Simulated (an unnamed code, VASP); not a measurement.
# SnH5CN2Cl3 in two plane-wave programs, part 2 of 2

Aim: how closely do two programs agree when they are given the same cell, functional and k mesh? The cell is taken from a series of runs on this material, whose earlier steps may have relaxed, scaled, displaced or heated it; both programs get it as it stands.

VASP 6.6.1 and the unnamed code.

So far: Set-up; VASP: G0W0 gap, PBEsol.

## Step 3: unnamed code: G0W0 gap, PBEsol

Level of this step: the unnamed code beside VASP: G0W0 on Kohn-Sham DFT, plane waves, PBEsol (unnamed code).

The unnamed code runs on its PAW soft_1 files.

The same cell, functional and mesh now go to the unnamed code, which takes its cutoff from its data sets.

input.yaml

```yaml
crystal:
  lattice:
    - [6.040487, 0.0, 0.0]
    - [0.0, 3.859191, 4.153885]
    - [0.0, -3.859191, 4.153885]
  atoms:
    - { symbol: Sn, position: [0.5, 0.372251, 0.372251] }
    - { symbol: H, position: [0.205496, 0.725508, 0.725508] }
    - { symbol: H, position: [0.794504, 0.725508, 0.725508] }
    - { symbol: H, position: [0.329683, 0.916176, 0.916176] }
    - { symbol: H, position: [0.670317, 0.916176, 0.916176] }
    - { symbol: H, position: [0.0, 0.053322, 0.053322] }
    - { symbol: C, position: [0.0, 0.921717, 0.921717] }
    - { symbol: "N", position: [0.191086, 0.847581, 0.847581] }
    - { symbol: "N", position: [0.808914, 0.847581, 0.847581] }
    - { symbol: Cl, position: [0.5, 0.855812, 0.351215] }
    - { symbol: Cl, position: [0.5, 0.351215, 0.855812] }
    - { symbol: Cl, position: [0.0, 0.393951, 0.393951] }
kpoints:
  mp_grid: { grid: [2, 2, 2] }
hamiltonian:
  xc: pbesol
  pseudopotentials: { kind: paw, paw: { folder: soft_1 }, xc_functional: pbe }
scf:
  occupations: { method: fixed }
gw:
  n_empty_bands: 439
  ecut_chi: 100
  qp_bands: [v4, c4]
  qp_kpoints: band_edges
  screening: { model: contour_deformation }
```

The run is started by

```console
$ dft run input.yaml --threads 2 --pin off --max-ram 92160MiB --backend cuda --events-out ev --progress --plain --runs-dir out --devices 1 --max-vram 13GiB
```

Numbers of over 12 decimals in the logs are rounded to 6 here.

Output:

```text
GPUs: using 1 of 1 available (devices: 1).
Engine: dft, x86_64-unknown-linux-gnu
Pseudopotentials: kind: paw
Pseudopotential: Sn, paw, valence charge 14, recommended cutoff 420 eV (normal), soft_1/Sn.paw
Pseudopotential: H, paw, valence charge 1, recommended cutoff 420 eV (normal), soft_1/H.paw
Pseudopotential: C, paw, valence charge 4, recommended cutoff 420 eV (normal), soft_1/C.paw
Pseudopotential: N, paw, valence charge 5, recommended cutoff 420 eV (normal), soft_1/N.paw
Pseudopotential: Cl, paw, valence charge 7, recommended cutoff 420 eV (normal), soft_1/Cl.paw
Functional definition: PBEsol
  exchange = pbesol_x
  correlation = pbesol_c
device memory: the entry about to start is reckoned to put 1.7 GiB on a device that reports 56.8 GiB free (of which the cap on the GPU budget leaves the run 13.0 GiB)
GPU FFT provider: cuFFT
GPU libraries: cuBLAS 13.8.2, cuFFT 12.4.0, cuSOLVER 12.3.4
Crystal: 12 atoms, lattice volume = 193.666 Å³
Basis set: ecut = 420 eV, 3785 PW (Γ)
Bands: 39, of which v1, the nominal top of the filled ones, is band 27 counted from 1 (26 counted from 0)
Symmetry: 4 space group operations
Space group: Amm2 (ITA 38), of the structure as read, at distance tolerance 5.8e-5 Å
k-points: 6 of 8
Non-local potential: Sn, projectors of the file, l = 0: 2, l = 1: 2, l = 2: 2, l = 3: 1
Non-local potential: H, projectors of the file, l = 0: 2, l = 1: 1
Non-local potential: C, projectors of the file, l = 0: 2, l = 1: 2, l = 2: 1
Non-local potential: N, projectors of the file, l = 0: 2, l = 1: 2, l = 2: 1
Non-local potential: Cl, projectors of the file, l = 0: 2, l = 1: 2, l = 2: 1
PAW form: soft (Blöchl's): semilocal exchange-correlation on the pseudo side does not see the compensation charge
PAW frozen core: Sn, regenerated for the run's functional, and the local potential with it (the file was generated under x = pbe(κ = 0.804, μ = 0.219515), c = pbe(β = 0.066725))
PAW frozen core: C, regenerated for the run's functional, and the local potential with it (the file was generated under x = pbe(κ = 0.804, μ = 0.219515), c = pbe(β = 0.066725))
PAW frozen core: N, regenerated for the run's functional, and the local potential with it (the file was generated under x = pbe(κ = 0.804, μ = 0.219515), c = pbe(β = 0.066725))
PAW frozen core: Cl, regenerated for the run's functional, and the local potential with it (the file was generated under x = pbe(κ = 0.804, μ = 0.219515), c = pbe(β = 0.066725))
PAW one-centre angular grid: Sn, 590 points (default); XC on 64 Gauss nodes
PAW one-centre angular grid: H, 110 points (default); XC on 64 Gauss nodes
PAW one-centre angular grid: C, 110 points (default); XC on 64 Gauss nodes
PAW one-centre angular grid: N, 110 points (default); XC on 64 Gauss nodes
PAW one-centre angular grid: Cl, 110 points (default); XC on 64 Gauss nodes
Initial density: superposition of atomic densities (chi_scale 0.1, normalization cell), built separately for each of the 2 bonded fragments (scf.initial_density.interfragment_charge_transfer: auto; true builds it for the cell as a whole; a typed value also counts as a typed key of the start: scf.initial_density.chi_scale says what that changes, if anything)
Initial wavefunctions: pseudopotential atomic-orbital guess
GPU buffer pool allocated for 72000 grid points (all kernels)
GPU transforms: local potential and band sums: pruned to the plane-wave sphere, on 45×40×40
Functional: x = pbesol(κ = 0.804, μ = 0.123457), c = pbesol(β = 0.046)
SCF iter   1: F=—  HF=-10222.864958 eV  |F-HF|=—  |Δ(HF+E_count)|=         —  Δρ=7.11e-2  dr2=8.33e0  ethr=3.10e-3  ⟨swp⟩=5.0  Hψ=905  notcnv=0  defer=55
preconditioner: auto → Resta (q_TF=auto, 2.205 Å⁻¹)  ε∞=2.9  [insulator: Δε(μ)=0.972 eV  Ē_g=12.190 eV  n_scr=28 (ndim 8)  ℏωp=16.9 eV  f_vac=0.051  ε∞_Penn≈2.9]
SCF iter   2: F=—  HF=-10220.499279 eV  |F-HF|=—  |Δ(HF+E_count)|=    2.37e0  Δρ=3.14e-2  dr2=1.29e0  ethr=3.10e-3  ⟨swp⟩=3.0  Hψ=487  notcnv=0  defer=59
SCF iter   3: F=—  HF=-10220.201636 eV  |F-HF|=—  |Δ(HF+E_count)|=   2.98e-1  Δρ=1.12e-2  dr2=2.09e-1  ethr=2.39e-3  ⟨swp⟩=2.0  Hψ=373  notcnv=0  defer=59
SCF iter   4: F=—  HF=-10220.177676 eV  |F-HF|=—  |Δ(HF+E_count)|=   2.40e-2  Δρ=2.70e-3  dr2=1.63e-2  ethr=3.87e-4  ⟨swp⟩=2.0  Hψ=341  notcnv=0  defer=60
SCF iter   5: F=—  HF=-10220.182861 eV  |F-HF|=—  |Δ(HF+E_count)|=   5.19e-3  Δρ=8.67e-4  dr2=1.85e-3  ethr=3.02e-5  ⟨swp⟩=2.0  Hψ=341  notcnv=0  defer=60
SCF iter   6: F=—  HF=-10220.184869 eV  |F-HF|=—  |Δ(HF+E_count)|=   2.01e-3  Δρ=1.74e-4  dr2=8.12e-5  ethr=3.42e-6  ⟨swp⟩=2.2  Hψ=324  notcnv=0  defer=60
SCF iter   7: F=—  HF=-10220.184915 eV  |F-HF|=—  |Δ(HF+E_count)|=   4.52e-5  Δρ=5.71e-5  dr2=7.88e-6  ethr=1.50e-7  ⟨swp⟩=2.0  Hψ=384  notcnv=0  defer=60
SCF iter   8: F=—  HF=-10220.184936 eV  |F-HF|=—  |Δ(HF+E_count)|=   2.11e-5  Δρ=1.19e-5  dr2=4.11e-7  ethr=1.46e-8  ⟨swp⟩=2.0  Hψ=320  notcnv=0  defer=60
SCF iter   9: F=-10220.184937 eV  HF=-10220.184937 eV  |F-HF|=7.00e-8  |Δ(HF+E_count)|=   1.47e-6  Δρ=2.75e-6  dr2=2.37e-8  ethr=1.85e-10  ⟨swp⟩=14.7  Hψ=1507  notcnv=0
SCF 1 converged in 9 iterations: F = -10220.184937 eV  dr2 = 2.37e-8
  greatest PAW one-centre occupation: 0.993 electrons in one spin orbital (limit 2), on the Sn atom at site 0 (counted from 0), in its partial waves of l = 2
device memory: the entry about to start is reckoned to put 2.2 GiB on a device that reports 55.0 GiB free (of which the cap on the GPU budget leaves the run 13.0 GiB)
NSCF: frozen V_eff on 6 k-points
the band table was solved once the SCF had ended and its energy, with any forces and stress, was formed, with the checks that follow a solve (1050 applications of the Hamiltonian). They found nothing against the state; the energy, forces and stress were not computed again (output.eigenvalues in the input reference)
device memory: the entry about to start is reckoned to put 3.4 GiB on a device that reports 56.1 GiB free (of which the cap on the GPU budget leaves the run 13.0 GiB)
NSCF: frozen V_eff on 6 k-points
G₀W₀ screening: q 1/6
[... further progress lines ...]
device memory: the entry about to start is reckoned to put 0.7 GiB on a device that reports 52.7 GiB free (of which the cap on the GPU budget leaves the run 13.0 GiB)
NSCF: frozen V_eff on 1 k-points
device memory: the entry about to start is reckoned to put 0.7 GiB on a device that reports 52.7 GiB free (of which the cap on the GPU budget leaves the run 13.0 GiB)
NSCF: frozen V_eff on 1 k-points
SCF converged after 9 iterations
Free energy (F): -10220.184937 eV
Harris-Foulkes:  -10220.184937 eV  (|F-HF|=7.00e-8)
Internal energy: -10220.184937 eV  (E = F + TS)
E sigma→0 (E₀):  -10220.184937 eV
Fermi energy:    2.636385 eV
--- Per-component energies (eV) ---
  E_band       = -414.348316
  E_kinetic    = 1035.004341
  E_local      = -3359.341356  (includes V_loc(G=0)·N_el)
  E_nonlocal   = 339.773200
  E_hartree    = 1319.316456
  E_xc         = -646.266376
  E_vxc        = -684.745605  (∫ρ·V_xc dr)
  E_paw        = -6565.900914  (= ΣΔE_a)
  E_vpaw       = -383.665988  (= ΣTr[D̂ρ^β])
  E_aug_tail   = -0.002623  (compensation charges beyond the density's cutoff)
  E_ewald      = -2343.365099
  E_core_change = 0.597434  (= ΣΔE_core)
  E_smearing   = -0.000000  (= −TS)
  E_closure    = 0.000000  (closes the sum)
  Σ components = -10220.184937   (vs F -10220.184937, Δ=0.00e0)
--- Band table (eV; the first three rows and the last of 6) ---
  k-point 0: bands = [... 23 lower, 0.0156, 0.2807, 0.5278, 0.7489, 5.4212, 6.2967, 6.9336, 7.5694, ... 8 higher]
  k-point 1: bands = [... 23 lower, 0.4400, 0.4404, 0.6548, 1.0055, 4.8107, 5.4578, 6.5142, 7.2186, ... 8 higher]
  k-point 2: bands = [... 23 lower, 0.3251, 0.5806, 0.5985, 1.9929, 4.3113, 4.3161, 5.5899, 6.0704, ... 8 higher]
  k-point 5: bands = [... 23 lower, 0.2401, 0.6595, 0.8421, 2.6364, 3.7841, 4.1013, 4.1806, 5.6553, ... 8 higher]
--- G₀W₀: contour deformation, 7 samples at zero and on the imaginary axis and 1 off it, 8 q-points, 439 empty bands' worth ---
  eigenvalues of the whole cell's RPA ε∞ on this k-mesh (on a slab, of 1 + 4πα/V) = 9.5928, 11.5806, 11.5911; static W/v taken at q = 0 is 0.092013
  gw.qp_kpoints: band_edges: 6 of 6 stored k-points solved, in 1 pass; an edge of the gap read off the rows below is read off those points alone
    ik  band        ε_KS         Σx   Σc(E_QP)       V_xc       Z   E_QP_lin       E_QP  E_QP is
     0    24      0.0156   -20.3784     3.4997   -16.0402  0.6950    -0.8711    -0.8229  root
     0    25      0.2807   -20.4101     3.4795   -16.1309  0.6888    -0.5615    -0.5189  root
     0    26      0.5278   -20.0223     3.5940   -15.5527  0.6856    -0.4053    -0.3477  root
     0    27      0.7489   -20.3886     3.6980   -15.7926  0.6853    -0.2116    -0.1492  root
     0    28      5.4212    -8.6647    -4.2555   -14.1378  0.7383     6.6931     6.6388  root
     0    29      6.2967    -5.6693    -4.1332   -10.3505  0.7603     6.8594     6.8447  root
     0    30      6.9336    -9.4623    -4.4767   -14.4593  0.6939     7.4679     7.4539  root
     0    31      7.5694    -7.5402    -4.3785   -12.4034  0.7183     8.0611     8.0541  root
     1    24      0.4400   -21.0209     3.4417   -16.7609  0.7033    -0.4217    -0.3782  root
     1    25      0.4404   -19.8642     3.5545   -15.4318  0.6868    -0.4961    -0.4375  root
     1    26      0.6548   -20.1443     3.6835   -15.5589  0.6849    -0.3109    -0.2470  root
     1    27      1.0055   -19.9011     2.4084   -16.8440  0.7075     0.3335     0.3568  root
     1    28      4.8107    -8.4328    -4.0397   -12.9936  0.7336     5.3460     5.3317  root
     1    29      5.4578    -8.9047    -4.3394   -14.5365  0.7362     6.8016     6.7502  root
     1    30      6.5142    -9.1695    -4.2646   -13.9401  0.7076     7.0330     7.0202  root
     1    31      7.2186    -9.0486    -4.4042   -14.0011  0.7065     7.7835     7.7668  root
     2    24      0.3251   -19.4494     3.5651   -15.0050  0.6847    -0.6143    -0.5542  root
     2    25      0.5806   -21.3879     3.3850   -17.1984  0.7093    -0.2644    -0.2240  root
     2    26      0.5985   -19.9014     3.6521   -15.3517  0.6847    -0.3630    -0.2990  root
     2    27      1.9929   -19.7491     1.8494   -17.3429  0.7182     1.4206     1.4361  root
     2    28      4.3113    -7.6490    -3.9534   -12.1120  0.7412     4.8336     4.8208  root
     2    29      4.3161    -7.9964    -3.9362   -12.4171  0.7401     4.8121     4.8006  root
     2    30      5.5899    -9.1344    -4.4437   -14.9007  0.7324     6.9657     6.9125  root
     2    31      6.0704    -8.9053    -4.0448   -13.4326  0.7194     6.5655     6.5530  root
[...]
5    24      0.2401   -20.7762     3.5427   -16.3804  0.6966    -0.6634    -0.6130  root
     5    25      0.6595   -20.4030     3.5563   -15.9756  0.6903    -0.2668    -0.2116  root
     5    26      0.8421   -20.6120     3.6500   -16.0707  0.6887    -0.1090    -0.0492  root
     5    27      2.6364   -19.6216     1.5664   -17.5385  0.7239     2.1076     2.1197  root
     5    28      3.7841    -6.9534    -3.7953   -11.1655  0.7469     4.2084     4.2007  root
     5    29      4.1013    -7.6536    -3.9342   -12.0697  0.7442     4.5941     4.5831  root
     5    30      4.1806    -7.4281    -3.9317   -11.8305  0.7432     4.6618     4.6513  root
     5    31      5.6553    -9.3160    -4.4735   -15.1981  0.7319     7.1218     7.0639  root
```

Wall time 15 s (1 × NVIDIA H100 80GB HBM3 (shared by up to 6 runs) with 2 threads of AMD EPYC 7R13 (Zen 3), shared host); peak memory 1.5 GiB.

Reading the cycles: dr2 is the Hartree energy of the density residual (eV), the measure of convergence; HF is the Harris–Foulkes estimate of the energy, which meets the free energy F at convergence.

## Step 4: Differences

Known differences besides the potentials themselves: fixed occupations in the unnamed code, narrow Gaussian smearing in VASP; the cutoff is 420 eV in the unnamed code and 450 eV in VASP; the unnamed code makes its cores anew for this functional, VASP keeps those of its PBE data sets; VASP leaves aspherical gradient terms in its spheres out (LASPH is not set), the unnamed code keeps them; the unnamed code integrates over frequency by contour deformation, VASP on a grid of NOMEGA points; the unnamed code's G0W0 levels solve the quasiparticle equation, VASP's are linearised. Total energies have different zeros and are not compared.

The two programs side by side:

```tsv
quantity	unnamed code	VASP	difference
G0W0 gap on the mesh (eV)	2.08	2.12	-0.04
Kohn-Sham gap under it (eV)	1.15	1.14	0.00
```

## Step 5: Summary of results

* difference in G0W0 gap on the mesh (G0W0 gap, PBEsol): -0.037 eV

What this shows: The difference in G0W0 gap on the mesh is -0.037 eV (G0W0 gap, PBEsol). Such differences can come from data sets, numerical settings and the points named under the comparisons, not from the functional's error against experiment.

[Lines on the potential files, build, host, timing and source positions are cut from VASP's logs without a mark.]

[Logs are printed without paths, hosts, clocks, repeated set-up lines and the standing remarks that a program may print on its own settings, such as how far it seeks lower states.]

[Hosts, paths, dates, database ids (printed as entryN), source tags and the programs' standing remarks are cut or masked in the printed files.]
